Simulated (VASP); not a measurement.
A run of VASP 6.6.1 is set up as follows.

POSCAR

```
SiC
1.0
    0.0000000000      2.1790000000      2.1790000000
    2.1790000000      0.0000000000      2.1790000000
    2.1790000000      2.1790000000      0.0000000000
Si C
1 1
Direct
    0.0000000000      0.0000000000      0.0000000000
    0.2500000000      0.2500000000      0.2500000000
```

Contents of INCAR.step1:

```
SYSTEM = SiC
ALGO = Normal
EDIFF = 1E-8
ENCUT = 500
GGA = PE
ISMEAR = 0
LASPH = .True.
LCHARG = .False.
LREAL = .False.
LWAVE = .True.
NELM = 60
PREC = Accurate
SIGMA = 0.01
```

The input INCAR.step2:

```
SYSTEM = SiC
ALGO = Exact
EDIFF = 1E-8
ENCUT = 500
GGA = PE
ISMEAR = 0
ISTART = 1
LASPH = .True.
LCHARG = .False.
LOPTICS = .True.
LREAL = .False.
LWAVE = .True.
NBANDS = 404
NELM = 1
PREC = Accurate
SIGMA = 0.01
```

INCAR.step3

```
SYSTEM = SiC
ALGO = EVGW0
EDIFF = 1E-8
ENCUT = 500
ENCUTGW = 200
GGA = PE
ISMEAR = 0
ISTART = 1
LASPH = .True.
LCHARG = .False.
LREAL = .False.
LWAVE = .False.
NBANDS = 404
NBANDSGW = 12
NELMGW = 1
NOMEGA = 48
PREC = Accurate
PRECFOCK = Fast
SIGMA = 0.01
```

File KPOINTS:

```
k-points
0
Gamma
  2 2 2
  0 0 0
```

Potentials or basis: VASP PAW PBE potentials, release 64 (Si_GW, C_GW).

Launch:

```console
$ cat potpaw_PBE.64/Si_GW/POTCAR potpaw_PBE.64/C_GW/POTCAR > POTCAR
$ cp INCAR.step1 INCAR
$ mpirun -np 1 vasp_std > vasp.out
$ cp INCAR.step2 INCAR
$ mpirun -np 1 vasp_std > vasp.out
$ cp INCAR.step3 INCAR
$ mpirun -np 1 vasp_std > vasp.out
```

Question: Estimate the quasiparticle gap.

Answer: 1.59 eV.

Question: Predict the least direct quasiparticle gap.

Answer: 5.11 eV.

Question: Estimate the band gap on the k mesh, mean-field level.

Answer: 0.94 eV, indirect (least direct gap 4.30 eV).

Caveat: the k points lie up to 1.25 Å⁻¹ apart; screening cutoff and mesh are small and nothing is extrapolated, so the quasiparticle values aren't converged. A k mesh can miss the band edges.

Cost: the VASP run behind this (2 atoms in its input) took 14 s of wall time on one MPI rank of AMD EPYC 9R45 (Zen 5). The host was shared with other jobs.

A second look at the settings:

There is a warning in the output of the VASP run above:

```
Automatic setting of frequency mesh for GW failed. Frequency mesh
properly not suitable for determining QP energies. Consider
increasing number of kpoints.
```

The frequency grid, with NOMEGA = 48 and OMEGAMAX left to VASP, is too coarse for a Kohn–Sham gap of 0.94 eV. The warning speaks of k-points, but it appears when OMEGAMAX/NOMEGA is more than about half the Kohn–Sham gap, and a denser frequency grid ends it on the same k mesh.

The run was repeated with these lines in the INCAR, all else as before:

```
NOMEGA = 96
OMEGAMAX = 30
```

The warning no longer appears. A third run, with NOMEGA = 192, tests whether that is enough.

|  | first run | second run | third run |
| --- | --- | --- | --- |
| quasiparticle gap (eV) | 1.59 | 1.54 | 1.64 |
| least direct quasiparticle gap (eV) | 5.11 | 5.11 | 5.13 |

The gap is not yet settled: the two finer grids differ by 0.10 eV. VASP's default broadening (CSHIFT) shrinks with the grid's spacing, so finer grids also sharpen the poles, and the three values, 1.54 to 1.64 eV, show the uncertainty from this source. The k mesh, the bands and the response cutoff are unchanged, so this says nothing about their convergence.

All runs used VASP 6.6.1, the later ones in a build with local bug fixes that don't change this comparison. The second took 24 s on one core of an Intel Xeon Platinum 8375C, on a shared host.
